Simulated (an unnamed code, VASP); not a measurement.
# Cross-check of W5CO (CO/W(100)) between VASP and the unnamed code, part 2 of 2

One calculation is typed for both programs; each brings its own data sets. How far apart do they land? Of the first pair: The structure shown is the start of the unnamed-code relaxation below; VASP solves that cell, so the two are compared at the walk's first step.

VASP 6.6.1 and the unnamed code.

So far: The structure; the unnamed code: relaxation, r2SCAN.

**3. VASP: single point, r2SCAN, start cell, pair 1**

Level of this step: r2SCAN, no spin polarisation; plane waves and PAW (W, C, O) (VASP).

The same cell, functional, mesh and smearing now go to VASP, with its own data sets.

Lines of VASP's logs that name or quote its potential files are left out.

Contents of INCAR:

```
SYSTEM = W5CO
PREC = Accurate
ENCUT = 580
EDIFF = 1E-06
NELM = 300
ISMEAR = -1
SIGMA = 0.1
LREAL = .FALSE.
ALGO = Normal
METAGGA = R2SCAN
LASPH = .TRUE.
NBANDS = 27
LORBIT = 11
LWAVE = .FALSE.
LCHARG = .FALSE.
ISIF = 2
LDIPOL = .TRUE.
IDIPOL = 3
DIPOL = 0.5 0.5 0.514
LVHAR = .TRUE.
GGA_COMPAT = .FALSE.
NELMDL = -8
LMIXTAU = .TRUE.
KPAR = 2
AMIX = 0.1
BMIX = 1E-04
```

Contents of POSCAR:

```
W5CO
1.0
    3.1600000000      0.0000000000      0.0000000000
    0.0000000000      3.1600000000      0.0000000000
    0.0000000000      0.0000000000     26.1517419168
W C O
5 1 1
Direct
    0.0000000000      0.0000000000      0.3441453357
    0.5000000000      0.5000000000      0.4045619613
    0.0000000000      0.0000000000      0.4640761613
    0.5000000000      0.5000000000      0.5266866752
    0.0000000000      0.0000000000      0.5801613540
    0.5000000000      0.5000000000      0.6114981576
    0.5000000000      0.5000000000      0.6558546675
```

Contents of KPOINTS:

```
Automatic mesh
0
Gamma
10 10 1
0 0 0
```

The projector-augmented-wave data sets are W, C and O (PBE family, release 64).

The run is started by

```
$ mpirun -np 2 vasp_std
```

Numbers of over 12 decimals in the logs are rounded to 6 here.

What it wrote:

```text
[banner, memory and clock lines left out]
running    2 mpi-ranks, on    1 nodes
 distrk:  each k-point on    1 cores,    2 groups
 distr:  one band on    1 cores,    1 groups

 POSCAR found type information on POSCAR W C O
 POSCAR found :  3 types and       7 ions
|                                                                             |
|               ----> ADVICE to this user running VASP <----                  |
|                                                                             |
|     You enforced a specific xc type in the INCAR file but a different       |
|     [... a line on the potential file left out ...]
|     I HOPE YOU KNOW WHAT YOU ARE DOING!                                     |
|                                                                             |

 LDA part: xc-table for (None), standard interpolation
 POSCAR, INCAR and KPOINTS ok, starting setup
 FFT: planning ... GRIDC
 FFT: planning ... GRID_SOFT
 FFT: planning ... GRID
 WAVECAR not read
 entering main loop
       N       E                     dE             d eps       ncg     rms          rms(c)
DAV:   1     0.899662835605E+02    0.89966E+02   -0.17254E+04  1134   0.132E+03
DAV:   2    -0.238526781955E+03   -0.32849E+03   -0.31657E+03  1626   0.303E+02
DAV:   3    -0.274224013018E+03   -0.35697E+02   -0.34900E+02  1329   0.100E+02
DAV:   4    -0.276216459787E+03   -0.19924E+01   -0.19161E+01  1764   0.206E+01
DAV:   5    -0.276282917313E+03   -0.66458E-01   -0.65464E-01  1708   0.348E+00
DAV:   6    -0.276286213980E+03   -0.32967E-02   -0.32651E-02  1828   0.500E-01
DAV:   7    -0.276286346458E+03   -0.13248E-03   -0.13169E-03  1740   0.852E-02
DAV:   8    -0.276286357116E+03   -0.10658E-04   -0.10575E-04  1788   0.141E-02    0.405E+01
DAV:   9    -0.289017516625E+03   -0.12731E+02   -0.16342E+02  1913   0.371E+01    0.364E+01
DAV:  10    -0.292121809503E+03   -0.31043E+01   -0.51993E+02  2141   0.808E+01    0.367E+01
DAV:  11    -0.275414161065E+03    0.16708E+02   -0.24863E+02  1862   0.536E+01    0.260E+01
DAV:  12    -0.268731518829E+03    0.66826E+01   -0.33176E+01  1796   0.276E+01    0.168E+01
DAV:  13    -0.265192924566E+03    0.35386E+01   -0.11173E+01  1825   0.129E+01    0.628E+00
DAV:  14    -0.267618019636E+03   -0.24251E+01   -0.19692E+00  1756   0.770E+00    0.507E+00
[...]
DAV:  26    -0.269605613565E+03    0.43496E-04   -0.16615E-04  1500   0.784E-02    0.571E-02
DAV:  27    -0.269605594068E+03    0.19498E-04   -0.11610E-04  1732   0.611E-02    0.357E-02
DAV:  28    -0.269605671467E+03   -0.77400E-04   -0.36946E-05  1427   0.384E-02    0.265E-02
DAV:  29    -0.269605698819E+03   -0.27352E-04   -0.37139E-05  1318   0.398E-02    0.197E-02
DAV:  30    -0.269605697427E+03    0.13927E-05   -0.11046E-05  1612   0.210E-02    0.107E-02
DAV:  31    -0.269605699939E+03   -0.25121E-05   -0.14696E-05  1371   0.249E-02    0.773E-03
DAV:  32    -0.269605703463E+03   -0.35246E-05   -0.22538E-06   949   0.917E-03    0.609E-03
DAV:  33    -0.269605704243E+03   -0.77961E-06   -0.13699E-06   922   0.614E-03
   1 F= -.26960570E+03 E0= -.26953154E+03  d E =-.148329E+00
```

From OUTCAR (step 3):

```text
ion  position               nearest neighbor table
   1  0.000  0.000  0.344-   2 2.74   2 2.74   2 2.74   2 2.74   3 3.14
   2  0.500  0.500  0.405-   3 2.72   3 2.72   3 2.72   3 2.72   1 2.74   1 2.74   1 2.74   1 2.74
                             4 3.19
   3  0.000  0.000  0.464-   2 2.72   2 2.72   2 2.72   2 2.72   4 2.77   4 2.77   4 2.77   4 2.77
                             5 3.04   1 3.14
   4  0.500  0.500  0.527-   6 2.22   5 2.64   5 2.64   5 2.64   5 2.64   3 2.77   3 2.77   3 2.77
                             3 2.77   2 3.19
   5  0.000  0.000  0.580-   6 2.38   6 2.38   6 2.38   6 2.38   4 2.64   4 2.64   4 2.64   4 2.64
                             3 3.04
   6  0.500  0.500  0.611-   7 1.16   4 2.22   5 2.38   5 2.38   5 2.38   5 2.38
   7  0.500  0.500  0.656-   6 1.16

  LATTYP: Found a simple tetragonal cell.
 ALAT       =     3.1600000000
 C/A-ratio  =     8.2758676952

 Subroutine GETGRP returns: Found  8 space group operations
 (whereof  8 operations were pure point group operations)

The static configuration has the point symmetry C_4v.

 Found     21 irreducible k-points:

   k-points           NKPTS =     21   k-points in BZ     NKDIM =     21   number of bands    NBANDS=     27

   dimension x,y,z NGX =    28 NGY =   28 NGZ =  210
   dimension x,y,z NGXF=    56 NGYF=   56 NGZF=  420

   ENCUT  =  580.0 eV  42.63 Ry    6.53 a.u.   6.21  6.21 51.35*2*pi/ulx,y,z

   NELECT =      40.0000    total number of electrons

 k-points in reciprocal lattice and weights: Automatic mesh
   0.00000000  0.00000000  0.00000000       0.010
   0.10000000  0.00000000  0.00000000       0.040
   0.20000000  0.00000000  0.00000000       0.040
   0.30000000  0.00000000  0.00000000       0.040
   0.40000000  0.00000000  0.00000000       0.040
   0.50000000  0.00000000  0.00000000       0.020
   0.10000000  0.10000000  0.00000000       0.040
   0.20000000  0.10000000  0.00000000       0.080
   0.30000000  0.10000000  0.00000000       0.080
[...]
0.50000000  0.40000000  0.00000000       0.040
   0.50000000  0.50000000  0.00000000       0.010

 dipolmoment           0.000000      0.000000      0.104571 electrons x Angstroem

 average (electrostatic) potential at core
       1 -51.8721       2 -51.7549       3 -51.9390       4 -52.0966       5 -52.0215
       6 -60.0466       7 -81.7322

 E-fermi :  -0.6223

 k-point     1 :       0.0000    0.0000    0.0000
  band No.  band energies     occupation
    ...
     19      -0.9103      1.89368
     20      -0.8951      1.87732
     21      -0.8951      1.87732
     22      -0.8695      1.84429
     23      -0.6103      0.94011
     24       0.0068      0.00370
     25       0.0068      0.00370
     26       1.0127      0.00000
     27       1.0403      0.00000

 k-point     2 :       0.1000    0.0000    0.0000
  band No.  band energies     occupation
    ...
     17      -1.6452      1.99993
     18      -1.3658      1.99882
     19      -1.3012      1.99775
     20      -1.0777      1.97917
     21      -0.6316      1.04663
     22      -0.1919      0.02667
     23      -0.1346      0.01513
     24      -0.0862      0.00935
     25       0.3042      0.00019
     26       1.0718      0.00000
    ...

 k-point     3 :       0.2000    0.0000    0.0000
  band No.  band energies     occupation
    ...
     16      -2.1864      2.00000
     17      -1.9200      2.00000
     18      -1.6292      1.99992
     19      -1.5830      1.99987
     20      -0.9081      1.89147
     21      -0.0982      0.01054
     22      -0.0320      0.00545
     23       0.0274      0.00301
     24       0.0288      0.00297
     25       0.9091      0.00000
    ...

  Total       -5.5398747     -5.5398747      7.5450173      0.0000000      0.0000000      0.0000000
  in kB      -33.9887928    -33.9887928     46.2909440      0.0000000      0.0000000      0.0000000
  external PRESSURE =      -7.2288805 kB  Pullay stress =       0.0000000 kB

  energy-cutoff  :      580.00
  volume of cell :      261.14
      direct lattice vectors                 reciprocal lattice vectors
     3.160000000  0.000000000  0.000000000     0.316455696  0.000000000  0.000000000
     0.000000000  3.160000000  0.000000000     0.000000000  0.316455696  0.000000000
     0.000000000  0.000000000 26.151741917     0.000000000  0.000000000  0.038238371

 POSITION                                       TOTAL-FORCE (eV/Angst)
 -----------------------------------------------------------------------------------
      0.00000      0.00000      9.00000         0.000000      0.000000      1.751291
      1.58000      1.58000     10.58000         0.000000      0.000000     -1.463822
      0.00000      0.00000     12.13640        -0.000000      0.000000     -0.138603
      1.58000      1.58000     13.77377         0.000000      0.000000     -2.157626
      0.00000      0.00000     15.17223         0.000000      0.000000      1.084948
      1.58000      1.58000     15.99174         0.000000      0.000000     -5.581052
      1.58000      1.58000     17.15174         0.000000     -0.000000      6.504865
 -----------------------------------------------------------------------------------
    total drift:                               -0.000000      0.000000      0.000029

  FREE ENERGIE OF THE ION-ELECTRON SYSTEM (eV)
  ---------------------------------------------------
  free  energy   TOTEN  =      -269.6057042430 eV

  energy  without entropy=     -269.4573750001  energy(sigma->0) =     -269.53153962

 vacuum level on the upper side and lower side of the slab         5.529         3.634

 total charge
# of ion       s       p       d       tot
------------------------------------------
    1        0.597   0.404   3.989   4.989
    2        0.658   0.712   4.154   5.524
    3        0.649   0.721   4.155   5.525
    4        0.656   0.783   4.313   5.752
    5        0.581   0.584   4.401   5.566
    6        0.916   1.677   0.000   2.593
    7        1.617   3.586   0.000   5.203
--------------------------------------------------
tot          5.675   8.467  21.012  35.153

[... 3 further parts left out ...]
```

This run has no spin polarisation, so a moment on W, if there is one, isn't seen. The data set W keeps the semicore shell frozen, which is cheaper and a little less accurate.

**4. Differences**

Known differences besides the potentials themselves: VASP keeps PBE cores, the unnamed code makes them for the functional; the data sets hold 80 valence electrons in the unnamed code (on its default PAW (the set named soft_2) files) and 40 in VASP; the cutoff is 500 eV in the unnamed code and 580 eV in VASP. Total energies have different zeros and are not compared.

Forces (eV/Å; atoms numbered as in POSCAR):

```csv
atom,"unnamed code x, y, z","VASP x, y, z"
W1,"0.000, 0.000, 1.502","0.000, 0.000, 1.751"
W2,"0.000, 0.000, -1.468","0.000, 0.000, -1.464"
W3,"0.000, 0.000, -0.090","0.000, 0.000, -0.139"
W4,"0.000, 0.000, -2.201","0.000, 0.000, -2.158"
W5,"0.000, 0.000, 1.382","0.000, 0.000, 1.085"
C6,"0.000, 0.000, -4.764","0.000, 0.000, -5.581"
O7,"0.000, 0.000, 5.640","0.000, 0.000, 6.505"
```

The forces differ by 273 meV/Å r.m.s., which is 13.6 % of the r.m.s. force of 2.006 eV/Å (both taken over all components). Where the cell holds vacuum, a pressure given here is an average over it and none of the material.

**5. Further runs**

Further runs change the set-up of one program: the unnamed code's method, potentials or start, or VASP's data sets, cutoff or form of LDA. The table gives that difference for each run.

```csv
run,r.m.s. force difference (meV/Å)
as above,273
"VASP with the data sets W_sv, C and O",271
```

**6. The unnamed code: relaxation, r2SCAN**

This run makes the geometry at which the two programs are then compared.

The structure compared here is the end of the unnamed-code relaxation.

This is the run of step 2 again, met here at its other cell.

**7. VASP: single point, r2SCAN, relaxed atoms in a fixed cell, pair 2**

The same cell, functional, mesh and smearing now go to VASP, with its own data sets.

Edit INCAR of step 3 so:

```diff
@@ -4,3 +4,3 @@
 EDIFF = 1E-06
-NELM = 300
+NELM = 120
 ISMEAR = -1
@@ -18,3 +18,3 @@
 IDIPOL = 3
-DIPOL = 0.5 0.5 0.514
+DIPOL = 0.5 0.5 0.516
 LVHAR = .TRUE.
@@ -24,3 +24 @@
 KPAR = 2
-AMIX = 0.1
-BMIX = 1E-04
```

Contents of POSCAR:

```
W5CO
1.0
    3.1600000000      0.0000000000      0.0000000000
    0.0000000000      3.1600000000      0.0000000000
    0.0000000000      0.0000000000     26.1517419168
W C O
5 1 1
Direct
    0.0000000000      0.0000000000      0.3441453357
    0.5000000000      0.5000000000      0.4045619612
    0.0000000000      0.0000000000      0.4646485576
    0.5000000000      0.5000000000      0.5250099386
    0.0000000000      0.0000000000      0.5847502571
    0.5000000000      0.5000000000      0.6146838185
    0.5000000000      0.5000000000      0.6618319749
```

KPOINTS is that of step 3.

The run is started by

```
$ mpirun -np 2 vasp_std
```

What it wrote:

```text
[banner, memory and clock lines left out]
running    2 mpi-ranks, on    1 nodes
[...]
[... a notice as in an earlier step ...]

 LDA part: xc-table for (None), standard interpolation
 POSCAR, INCAR and KPOINTS ok, starting setup
[...]
entering main loop
       N       E                     dE             d eps       ncg     rms          rms(c)
DAV:   1     0.821652526767E+02    0.82165E+02   -0.17199E+04  1134   0.132E+03
DAV:   2    -0.239558198419E+03   -0.32172E+03   -0.30951E+03  1618   0.300E+02
DAV:   3    -0.274856406578E+03   -0.35298E+02   -0.34428E+02  1353   0.987E+01
DAV:   4    -0.276927813349E+03   -0.20714E+01   -0.20004E+01  1785   0.210E+01
[...]
DAV:  84    -0.269972023843E+03    0.43777E-04   -0.61640E-06  1230   0.197E-02    0.243E-04
DAV:  85    -0.269972032912E+03   -0.90689E-05   -0.50526E-07   782   0.712E-03    0.218E-04
DAV:  86    -0.269972033189E+03   -0.27620E-06   -0.38415E-07   756   0.650E-03
   1 F= -.26997203E+03 E0= -.26989969E+03  d E =-.144677E+00
```

Hardware: 2 MPI ranks of Intel Xeon Platinum 8559C (Emerald Rapids), shared host.

From OUTCAR (step 7):

```text
  Total       -8.9240328     -8.9240328     -3.4839120      0.0000000      0.0000000      0.0000000
  in kB      -54.7516174    -54.7516174    -21.3748448      0.0000000      0.0000000      0.0000000
  external PRESSURE =     -43.6260266 kB  Pullay stress =       0.0000000 kB

 POSITION                                       TOTAL-FORCE (eV/Angst)
 -----------------------------------------------------------------------------------
      0.00000      0.00000      9.00000        -0.000000     -0.000000      1.893218
      1.58000      1.58000     10.58000        -0.000000     -0.000000     -1.651038
      0.00000      0.00000     12.15137        -0.000000     -0.000000      0.001750
      1.58000      1.58000     13.72992         0.000000     -0.000000     -0.040617
      0.00000      0.00000     15.29224        -0.000000     -0.000000     -0.232305
      1.58000      1.58000     16.07505        -0.000000      0.000000     -0.487655
      1.58000      1.58000     17.30806        -0.000000      0.000000      0.516648
 -----------------------------------------------------------------------------------
    total drift:                                0.000000      0.000000      0.000405

  FREE ENERGIE OF THE ION-ELECTRON SYSTEM (eV)
  ---------------------------------------------------
  free  energy   TOTEN  =      -269.9720331886 eV

  energy  without entropy=     -269.8273559749  energy(sigma->0) =     -269.89969458

[... 2 parts as in an earlier step ...]

[... 1 further part left out ...]
[key lines of the parts left out:]
E-fermi :  -0.9271
```

**8. Differences**

What differs besides the data sets and the points named for the pairs above, as far as they apply: the data sets hold 80 valence electrons in the unnamed code (on its default PAW (the set named soft_2) files) and 40 in VASP. Total energies have different zeros and are not compared.

Both answers:

```csv
quantity,unnamed code,VASP,difference
"work function, lower of the two faces (eV)",4.25,4.27,-0.02
"work function, higher of the two faces (eV)",6.88,6.95,-0.07
```

Forces (eV/Å; atoms numbered as in POSCAR):

```csv
atom,"unnamed code x, y, z","VASP x, y, z"
W1,"0.000, 0.000, 1.644","0.000, 0.000, 1.893"
W2,"0.000, 0.000, -1.642","0.000, 0.000, -1.651"
W3,"0.000, 0.000, -0.005","0.000, 0.000, 0.002"
W4,"0.000, 0.000, 0.000","0.000, 0.000, -0.041"
W5,"0.000, 0.000, -0.003","0.000, 0.000, -0.232"
C6,"0.000, 0.000, 0.007","0.000, 0.000, -0.488"
O7,"0.000, 0.000, -0.001","0.000, 0.000, 0.517"
```

The forces differ by 173 meV/Å r.m.s., which is 30.3 % of the r.m.s. force of 0.572 eV/Å (both taken over all components). Where the cell holds vacuum, a pressure given here is an average over it and none of the material.

**9. Outcome**

```yaml
r_m_s_force_difference_single_point_r2scan_start_cell_pair_1: 14 % of the r.m.s. force
r_m_s_force_difference_single_point_r2scan_relaxed_atoms_in_a_fixed_cell_pair_2: 30 % of the r.m.s. force
```

What this shows: The r.m.s. force difference is 30 % of the r.m.s. force (single point, r2SCAN, relaxed atoms in a fixed cell, pair 2), beyond the 3 % picked in this series as the mark of a large difference. The data sets hold unlike numbers of valence electrons (80 in the unnamed code and 40 in VASP), so part of the differences may come from the potentials. For single point, r2SCAN, start cell, pair 1, no further run moves any of the tabulated differences by more than a quarter of its size. What causes the difference of the single point, r2SCAN, relaxed atoms in a fixed cell, pair 2 pair stays open here. VASP runs on this material, other cells and data sets included, that failed, at least at their first try: single point, r2SCAN (not converged). Such differences can come from data sets, numerical settings and the points named under the comparisons, not from the functional's error against experiment.

[Lines on the potential files, build, host, timing and source positions are cut from VASP's logs without a mark.]

[Logs are printed without paths, hosts, clocks, repeated set-up lines and the standing remarks that a program may print on its own settings, such as how far it seeks lower states.]

[Hosts, paths, dates, database ids (printed as entryN), source tags and the programs' standing remarks are cut or masked in the printed files.]

[VASP runs that did not converge can be left out without a line of their own.]
